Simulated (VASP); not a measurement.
# TePb (Fm-3m) in VASP: dielectric tensor with r2SCAN

Aim: the dielectric tensor of TePb with r2SCAN.

Everything below comes from runs of VASP 6.6.1. Logs are shortened: lines on timing, memory, paths and dates and some standing lists are left out, and cuts for length are marked.

### 1 The cell of the first run

Symmetry: Fm-3m, No. 225, cubic system. Conventional cell: a = 6.536 Å, b = 6.536 Å, c = 6.536 Å, α = 90.00°, β = 90.00°, γ = 90.00°. Te (site symmetry m-3m) has 6 Pb at 3.27 Å within 4.3 Å. Pb (site symmetry m-3m) has 6 Te at 3.27 Å within 4.3 Å.

### 2 Dielectric tensor, r2SCAN

INCAR

```
SYSTEM = TePb
ALGO = Normal
EDIFF = 1E-8
ENCUT = 520
ISIF = 2
ISMEAR = 0
LASPH = .TRUE.
LCALCEPS = .TRUE.
LCHARG = .FALSE.
LMIXTAU = .TRUE.
LREAL = .FALSE.
LWAVE = .FALSE.
METAGGA = R2SCAN
NELM = 100
PREC = Accurate
SIGMA = 0.01
```

KPOINTS

```
k-points
0
G
  6 6 6
  0 0 0
```

POSCAR

```
TePb
1.0
    0.0000000000      3.2678555438      3.2678555438
    3.2678555438      0.0000000000      3.2678555438
    3.2678555438      3.2678555438      0.0000000000
Te Pb
1 1
Direct
    0.5000000000      0.5000000000      0.5000000000
    0.0000000000      0.0000000000      0.0000000000
```

Potentials or basis: VASP PAW PBE potentials, release 64 (Te, Pb_d).

Launch:

```bash
cat potpaw_PBE.64/Te/POTCAR potpaw_PBE.64/Pb_d/POTCAR > POTCAR
mpirun -np 1 vasp_std > vasp.out
```

OUTCAR:

```text
SYSTEM = TePb
   EDIFF = 1E-8
   ENCUT = 520
   ISIF = 2
   ISMEAR = 0
   LASPH = .TRUE.
   LREAL = .FALSE.
   METAGGA = R2SCAN
   NELM = 100
   PREC = Accurate

 ion  position               nearest neighbor table
   1  0.500  0.500  0.500-   2 3.27   2 3.27   2 3.27   2 3.27   2 3.27   2 3.27
   2  0.000  0.000  0.000-   1 3.27   1 3.27   1 3.27   1 3.27   1 3.27   1 3.27

  LATTYP: Found a face centered cubic cell.
 ALAT       =     6.5357110876

  Lattice vectors:

 A1 = (   0.0000000000,   3.2678555438,   3.2678555438)
 A2 = (   3.2678555438,   0.0000000000,   3.2678555438)
 A3 = (   3.2678555438,   3.2678555438,   0.0000000000)

Analysis of symmetry for initial positions (statically):
=====================================================================
 Subroutine PRICEL returns:
 Original cell was already a primitive cell.

 Routine SETGRP: Setting up the symmetry group for a
 face centered cubic supercell.

 Subroutine GETGRP returns: Found 48 space group operations
 (whereof 48 operations were pure point group operations)
 out of a pool of 48 trial point group operations.

The static configuration has the point symmetry O_h .

Analysis of symmetry for dynamics (positions and initial velocities):
=====================================================================
 Subroutine PRICEL returns:
 Original cell was already a primitive cell.

 Routine SETGRP: Setting up the symmetry group for a
 face centered cubic supercell.

 Subroutine GETGRP returns: Found 48 space group operations
 (whereof 48 operations were pure point group operations)
 out of a pool of 48 trial point group operations.

The dynamic configuration has the point symmetry O_h .

 Subroutine INISYM returns: Found 48 space group operations
 (whereof 48 operations are pure point group operations),
 and found     1 'primitive' translations

----------------------------------------------------------------------------------------

                                     Primitive cell

  volume of cell :      69.7941

  direct lattice vectors                    reciprocal lattice vectors
     0.000000000  3.267855544  3.267855544    -0.153005539  0.153005539  0.153005539
     3.267855544  0.000000000  3.267855544     0.153005539 -0.153005539  0.153005539
     3.267855544  3.267855544  0.000000000     0.153005539  0.153005539 -0.153005539

  length of vectors
     4.621445630  4.621445630  4.621445630     0.265013368  0.265013368  0.265013368

  position of ions in fractional coordinates (direct lattice)
     0.500000000  0.500000000  0.500000000
     0.000000000  0.000000000  0.000000000

  ion indices of the primitive-cell ions
   primitive index   ion index
                 1           1
                 2           2

----------------------------------------------------------------------------------------

 KPOINTS: k-points

Automatic generation of k-mesh.
 Grid dimensions read from file:
 generate k-points for:    6    6    6

 Generating k-lattice:

  Cartesian coordinates                     Fractional coordinates (reciprocal lattice)
    -0.025500923  0.025500923  0.025500923     0.166666667  0.000000000  0.000000000
     0.025500923 -0.025500923  0.025500923     0.000000000  0.166666667  0.000000000
     0.025500923  0.025500923 -0.025500923     0.000000000  0.000000000  0.166666667

  Length of vectors
     0.044168895  0.044168895  0.044168895

  Shift w.r.t. Gamma in fractional coordinates (k-lattice)
     0.000000000  0.000000000  0.000000000

 Subroutine IBZKPT returns following result:
 ===========================================

 Found     16 irreducible k-points:

 Following reciprocal coordinates:
            Coordinates               Weight
  0.000000  0.000000  0.000000      1.000000
  0.166667  0.000000  0.000000      8.000000
  0.333333  0.000000  0.000000      8.000000
  0.500000  0.000000  0.000000      4.000000
  0.166667  0.166667  0.000000      6.000000
  0.333333  0.166667  0.000000     24.000000
[... 8 lines left out ...]
 -0.333333  0.333333  0.166667     24.000000
 -0.333333  0.500000  0.166667     12.000000
   k-points           NKPTS =     16   k-points in BZ     NKDIM =     16   number of bands    NBANDS=     14
   number of dos      NEDOS =    301   number of ions     NIONS =      2
   total plane-waves  NPLWV =  46656
   dimension x,y,z NGX =    36 NGY =   36 NGZ =   36
   dimension x,y,z NGXF=    72 NGYF=   72 NGZF=   72
   ions per type =               1   1
   NGX,Y,Z   is equivalent  to a cutoff of  12.95, 12.95, 12.95 a.u.
   NGXF,Y,Z  is equivalent  to a cutoff of  25.90, 25.90, 25.90 a.u.
 SYSTEM =  TePb
   PREC   = accura    normal or accurate (medium, high low for compatibility)
   ISTART =      0    job   : 0-new  1-cont  2-samecut
   ICHARG =      2    charge: 1-file 2-atom 10-const
   ISPIN  =      1    spin polarized calculation?
   LNONCOLLINEAR =      F non collinear calculations
   LSORBIT =      F    spin-orbit coupling
   LASPH  =      T    aspherical Exc in radial PAW
   ENCUT  =  520.0 eV  38.22 Ry    6.18 a.u.   8.59  8.59  8.59*2*pi/ulx,y,z
   NELM   =    100;   NELMIN=  2; NELMDL= -5     # of ELM steps
   EDIFF  = 0.1E-07   stopping-criterion for ELM
   LREAL  =      F    real-space projection
   EDIFFG = 0.1E-06   stopping-criterion for IOM
   NSW    =      0    number of steps for IOM
   IBRION =     -1    ionic relax: 0-MD 1-quasi-New 2-CG
   NFREE  =      0    steps in history (QN), initial steepest desc. (CG)
   ISIF   =      2    stress and relaxation
   ISYM   =      2    0-nonsym 1-usesym 2-fastsym
   POTIM  = 0.5000    time-step for ionic-motion
   TEBEG  =    0.0;   TEEND  =   0.0 temperature during run
   PSTRESS=    0.0 pullay stress
   NELECT =      20.0000    total number of electrons
   NUPDOWN=      -1.0000    fix difference up-down
   EMIN   =  10.00;   EMAX   =-10.00  energy-range for DOS
   EFERMI =   0.00;   METHOD = LEGACY
   ISMEAR =     0;   SIGMA  =   0.01  broadening in eV -4-tet -1-fermi 0-gaus
   EFERMI_NEDOS =   21; number of points for ismear=-14 and -15
   IALGO  =     38    algorithm
   IMIX   =      4    mixing-type and parameters
     AMIX     =   0.40;   BMIX     =  1.00
     AMIX_MAG =   1.60;   BMIX_MAG =  1.00
  volume/ion in A,a.u.               =      34.90       235.50
  Fermi-wavevector in a.u.,A,eV,Ry     =   1.079308  2.039596 15.849499  1.164905
  Thomas-Fermi vector in A             =   2.215269
   LORBIT       =      0    0 simple, 1 ext, 2 COOP (PROOUT), +10 PAW based schemes
   METAGGA = R2SCAN    functional components
   LHFCALC =     F    Hartree Fock is set to
   AEXX    =    0.0000 exact exchange contribution
   IVDW    =     0    specifies the selected vdW correction
   LEPSILON=     F    determine dielectric tensor
   LRPA    =     F    only Hartree local field effects (RPA)
   LRPA       =     F
 non-spin polarized calculation
 Gauss-broadening in eV      SIGMA  =   0.01
  energy-cutoff  :      520.00
  volume of cell :       69.79
 maximum number of plane-waves:      1895
 NGX is ok and might be reduce to    36

 Total electronic dipole moment: p[elc]=(    -0.00000    -0.00000     0.00000 ) |e| Angst

 Total electronic dipole moment: p[elc]=(     0.00000    -0.00000     0.00000 ) |e| Angst

 number of electron      20.0000002 magnetization

 Free energy of the ion-electron system (eV)
  ---------------------------------------------------
  ext. energy  EPLUGINS =         0.00000000
  ---------------------------------------------------
  free energy    TOTEN  =       -82.70680815 eV

  energy without entropy =      -82.70680815  energy(sigma->0) =      -82.70680815

 E-fermi :   5.1237     XC(G=0):  -9.6529

 val. band max:        5.0672002340   @ k =   0.0000   0.0000   0.5000
 cond. band min:   10000.0000000000   @ k =   0.0000   0.0000   0.0000
 fundamental gap:   9994.9327997660
 Fermi energy:         5.1236656351

 k-point     1 :       0.0000    0.0000    0.0000
  band No.  band energies     occupation
      1     -12.2489      2.00000
      2     -12.2488      2.00000
      3     -12.2398      2.00000
      4     -12.2397      2.00000
      5     -12.2397      2.00000
      6      -7.1538      2.00000
      7      -0.6524      2.00000
      8       3.7139      2.00000
      9       3.7140      2.00000
     10       3.7140      2.00000
     11   10000.0000      0.00000
     12   10000.0000      0.00000
     13   10000.0000      0.00000
     14   10000.0000      0.00000

 k-point     2 :       0.1667    0.0000    0.0000
  band No.  band energies     occupation
      1     -12.2520      2.00000
      2     -12.2519      2.00000
      3     -12.2391      2.00000
      4     -12.2364      2.00000
      5     -12.2363      2.00000
      6      -6.9170      2.00000
      7      -1.3847      2.00000
      8       3.7884      2.00000
      9       3.7884      2.00000
     10       4.1199      2.00000
     11   10000.0000      0.00000
     12   10000.0000      0.00000
     13   10000.0000      0.00000
     14   10000.0000      0.00000

 k-point     3 :       0.3333    0.0000    0.0000
  band No.  band energies     occupation
      1     -12.2592      2.00000
      2     -12.2591      2.00000
      3     -12.2379      2.00000
      4     -12.2287      2.00000
      5     -12.2286      2.00000
      6      -6.2740      2.00000
      7      -2.7848      2.00000
      8       4.0022      2.00000
      9       4.0024      2.00000
     10       4.7239      2.00000
     11   10000.0000      0.00000
     12   10000.0000      0.00000
     13   10000.0000      0.00000
     14   10000.0000      0.00000
[... 324 lines left out ...]
 k-point    23 :       0.0000    0.1667    0.1667
  band No.  band energies     occupation
      1     -12.2596      2.00000
      2     -12.2463      2.00000
      3     -12.2418      2.00000
      4     -12.2344      2.00000
      5     -12.2343      2.00000
      6      -6.8395      2.00000
      7      -1.4262      2.00000
      8       3.3017      2.00000
      9       3.3017      2.00000
     10       4.7045      2.00000
     11   10000.0000      0.00000
     12   10000.0000      0.00000
     13   10000.0000      0.00000
     14   10000.0000      0.00000

 k-point    24 :       0.0000    0.3333    0.1667
  band No.  band energies     occupation
      1     -12.2699      2.00000
      2     -12.2493      2.00000
      3     -12.2410      2.00000
      4     -12.2295      2.00000
      5     -12.2272      2.00000
      6      -6.3360      2.00000
      7      -2.3435      2.00000
      8       3.1525      2.00000
      9       3.2396      2.00000
     10       3.9277      2.00000
     11   10000.0000      0.00000
     12   10000.0000      0.00000
     13   10000.0000      0.00000
     14   10000.0000      0.00000

 [... further k-points ...]

------------------------ aborting loop because EDIFF is reached ----------------------------------------

            Ionic dipole moment: p[ion]=(   -19.60713   -19.60713   -19.60713 ) |e| Angst

 Total electronic dipole moment: p[elc]=(     0.00060     0.00060     0.08088 ) |e| Angst

 MACROSCOPIC STATIC DIELECTRIC TENSOR (including local field effects)
 ------------------------------------------------------
          21.968715     0.000000     0.000000
           0.000000    21.968715     0.000000
          -0.000000    -0.000000    21.968715
 ------------------------------------------------------

 PIEZOELECTRIC TENSOR (including local field effects) (e Angst)
          XX          YY          ZZ          XY          YZ          ZX
  --------------------------------------------------------------------------------
  x     0.00000     0.00000     0.00000     0.00000     0.00000     0.00000
  y     0.00000     0.00000     0.00000     0.00000     0.00000     0.00000
  z     0.00000     0.00000     0.00000     0.00000     0.00000     0.00000

 PIEZOELECTRIC TENSOR (including local field effects) (C/m^2)
          XX          YY          ZZ          XY          YZ          ZX
  --------------------------------------------------------------------------------
  x     0.00000     0.00000     0.00000     0.00000     0.00000     0.00000
  y     0.00000     0.00000     0.00000     0.00000     0.00000     0.00000
  z     0.00000     0.00000     0.00000     0.00000     0.00000     0.00000

 BORN EFFECTIVE CHARGES (including local field effects) (in |e|, cummulative output)
 ---------------------------------------------------------------------------------
 ion    1
    1    -5.64677     0.00000    -0.00000
    2     0.00000    -5.64677     0.00000
    3    -0.00000     0.00000    -5.64677
 ion    2
    1     5.64677    -0.00000     0.00000
    2    -0.00000     5.64677    -0.00000
    3     0.00000    -0.00000     5.64677

  FORCE on cell =-STRESS in cart. coord.  units (eV):
  Direction    XX          YY          ZZ          XY          YZ          ZX
  --------------------------------------------------------------------------------------
  -------------------------------------------------------------------------------------
  Total       -0.0068188     -0.0068188     -0.0068188      0.0000000      0.0000000      0.0000000
  in kB       -0.1565316     -0.1565316     -0.1565316      0.0000000      0.0000000      0.0000000
  external PRESSURE =      -0.1565316 kB  Pullay stress =       0.0000000 kB

 VOLUME and BASIS-vectors are now :
 -----------------------------------------------------------------------------
  energy-cutoff  :      520.00
  volume of cell :       69.79
      direct lattice vectors                 reciprocal lattice vectors
     0.000000000  3.267855544  3.267855544    -0.153005539  0.153005539  0.153005539
     3.267855544  0.000000000  3.267855544     0.153005539 -0.153005539  0.153005539
     3.267855544  3.267855544  0.000000000     0.153005539  0.153005539 -0.153005539

 POSITION                                       TOTAL-FORCE (eV/Angst)
 -----------------------------------------------------------------------------------
      3.26786      3.26786      3.26786         0.000000      0.000000     -0.000000
      0.00000      0.00000      0.00000        -0.000000      0.000000      0.000000
 -----------------------------------------------------------------------------------
    total drift:                               -0.000000      0.000000      0.000000

  FREE ENERGIE OF THE ION-ELECTRON SYSTEM (eV)
  ---------------------------------------------------
  free  energy   TOTEN  =       -82.7068081512 eV

  energy  without entropy=      -82.7068081512  energy(sigma->0) =      -82.70680815
```

It took 36 min on 1 thread of Intel Xeon 6975P-C (Granite Rapids), shared host; peak memory 0.45 GiB.

Results:

```
Band gap on the k mesh                  : 1.09 eV
Electronic dielectric tensor (diagonal) : 21.97
Born charges (mean of the diagonal)     : Te -5.65; Pb +5.65 e
```

Levels at points of the mesh, in eV from the valence-band top:
| k point | band 6 | band 7 | band 8 | band 9 | band 10 | band 11 | band 12 | band 13 | band 14 |
| --- | --- | --- | --- | --- | --- | --- | --- | --- | --- |
| (0.00, 0.00, 0.00) | -12.22 | -5.72 | -1.35 | -1.35 | -1.35 | 4.32 | 4.32 | 4.32 | 6.27 |
| (0.50, 0.00, 0.00) | -10.80 | -8.71 | -0.90 | -0.90 | 0.00 | 1.09 | 1.51 | 1.51 | 8.91 |
| (0.50, 0.50, 0.00) | -10.56 | -7.44 | -4.41 | -2.76 | -2.76 | 3.74 | 5.71 | 5.71 | 6.97 |

Electronic dielectric tensor:
```
21.97  0.00  0.00
 0.00 21.97  0.00
 0.00  0.00 21.97
```

Born effective charge tensors (e):
atom 1, Te
```
-5.65  0.00  0.00
 0.00 -5.65  0.00
 0.00  0.00 -5.65
```
atom 2, Pb
```
5.65 0.00 0.00
0.00 5.65 0.00
0.00 0.00 5.65
```

Dipole moments of the cell (e·Å, modulo the quantum; the electronic one includes what the last applied field induces): ionic -19.607, -19.607, -19.607; electronic 0.001, 0.001, 0.081

Caveat: the PAW data sets were made with another functional, which shifts forces and pressure a little; spin-orbit coupling is left out, which moves the levels of the heavy elements. A k mesh can miss the band edges.

Where the log of VASP gives a gap of about 10000 eV, its empty bands hold a placeholder energy. The results here don't use that gap.

A field or a displacement lowers the symmetry, so a later listing in VASP's log can have more k points than the NKPTS at its start.

A closer look at the VASP input:

The output of the VASP run above holds a warning:

```
One or more components of EFIELD_PEAD are too large for comfort. In
all probability, you are too near to the onset of Zener tunneling.
Possible SOLUTIONS:
) Choose a smaller electric field.
) Use a less dense grid of k-points.
```

The finite field is too strong for this gap and k mesh. Near the onset of Zener tunnelling the polarised state is no longer stable, and the response needn't be linear. A weaker field also needs a tight EDIFF, as the signal shrinks with it.

The run was repeated with this line in the INCAR, all else as before:

```
EFIELD_PEAD = 0.002 0.002 0.002
```

The warning no longer appears.

|  | first run | second run |
| --- | --- | --- |
| electronic dielectric constant, mean of the diagonal | 21.97 | 21.94 |
| largest Born charge in size, mean of the diagonal (e) | 5.65 | 5.69 |

With the change the largest Born charge rises by 0.04 e. The weaker field's signal is nearer the noise of the electronic convergence, so the difference is a guide to the uncertainty rather than a correction.

Both runs used VASP 6.6.1, the later one in a build with local bug fixes that don't change this comparison. The second took 20 min on one core of an Intel Xeon 6975P-C, on a shared host.
